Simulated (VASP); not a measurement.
Nb3B5:

```
Nb B
1.0
     3.13069   -0.02062    0.03273
    -1.58320    2.73018   -0.02438
     0.10109   -0.02858    9.49886
Nb B
3 5
Direct
  0.99140 0.07970 0.15627
  0.01482 0.02300 0.82171
  0.00917 0.01193 0.49764
  0.29867 0.67638 0.00918
  0.32405 0.69961 0.33091
  0.70675 0.36563 0.31091
  0.35999 0.69994 0.65293
  0.63076 0.34010 0.68807
```

The cell was built by a generator and needn't be a form met in nature.

* Program: VASP 6.6.1
* Task: relaxation of cell and atoms
* Functional: PBE
* Potentials or basis: VASP PAW PBE potentials, release 64 (Nb_sv, B)
* Cutoff: 520 eV
* k mesh: 8 × 8 × 3
* Occupations: gaussian, width 0.15 eV
* Spin: no spin polarisation

At the start: pressure 9.5 GPa; volume 10.11 Å³/atom.

Q: Where does the relaxation end?

A: Over 15 steps the energy falls by 204.4 meV/atom and the volume is 10.15 Å³/atom (+0.4 %); space group P-6m2 (No. 187, to 0.05 Å).

The path:
```tsv
step	energy change (eV)	largest force (eV/Å)	pressure (GPa)	volume (Å³)
1	0.0000	4.4704	9.52	80.87
2	-1.0358	0.8360	-17.60	88.00
3	-1.2889	0.9760	-11.58	85.51
4	-1.4561	0.9508	10.76	78.36
5	-1.5618	0.6169	1.29	80.95
6	-1.6145	0.2731	0.32	81.17
7	-1.6155	0.2363	0.21	81.20
8	-1.5753	0.1842	-0.25	81.37
9	-1.6284	0.1848	-0.43	81.48
10	-1.6329	0.0961	0.05	81.22
11	-1.6335	0.0876	0.36	81.11
12	-1.6336	0.0932	0.50	81.07
13	-1.6349	0.0489	-0.38	81.34
14	-1.6349	0.0498	-0.25	81.30
15	-1.6352	0.0220	0.08	81.19
```

Final structure:
```
CELL_PARAMETERS angstrom
3.12189 0.00026 -0.00035
-1.56061 2.70350 0.00038
0.00206 -0.00018 9.61969
ATOMIC_POSITIONS crystal
Nb 0.00041 0.02918 0.15378
Nb 0.00024 0.02828 0.83799
Nb 0.00009 0.02863 0.49599
B 0.33424 0.69531 0.99598
B 0.33373 0.69589 0.32558
B 0.66701 0.36253 0.31972
B 0.33317 0.69483 0.66643
B 0.66671 0.36162 0.67216
```

The PBE cell relaxation behind this (8 atoms in its input) took 17 min of wall time on 2 MPI ranks of Intel Xeon Platinum 8488C (Sapphire Rapids). Command: `mpirun -np 2 vasp_std > vasp.out`. The host was shared with other jobs.

A second look at the settings:

There is a warning in the output of the VASP run above:

```
You have a (more or less) 'small supercell' and for smaller cells
it is recommended to use the reciprocal-space projection scheme!
The real-space optimization is not efficient for small cells and it
is also less accurate ...
Therefore, set LREAL=.FALSE. in the INCAR file.
```

LREAL = Auto evaluates the projectors on a real-space grid. That approximation is meant to save time in large cells, and LREAL = .FALSE. avoids its error.

So the calculation was run again with this line in the INCAR, and nothing else changed:

```
LREAL = .FALSE.
```

The warning no longer appears.

|  | first run | second run |
| --- | --- | --- |
| relaxed volume per atom (Å³) | 10.15 | 10.16 |
| relaxed length of the first cell vector (Å) | 3.122 | 3.123 |
| relaxed length of the third cell vector (Å) | 9.620 | 9.622 |

Here the values hardly move, which could only be known by checking.

Both runs used VASP 6.6.1, the later one in a build with local bug fixes. The second took 16 min on one core of an Intel Xeon 6975P-C, on a shared host.
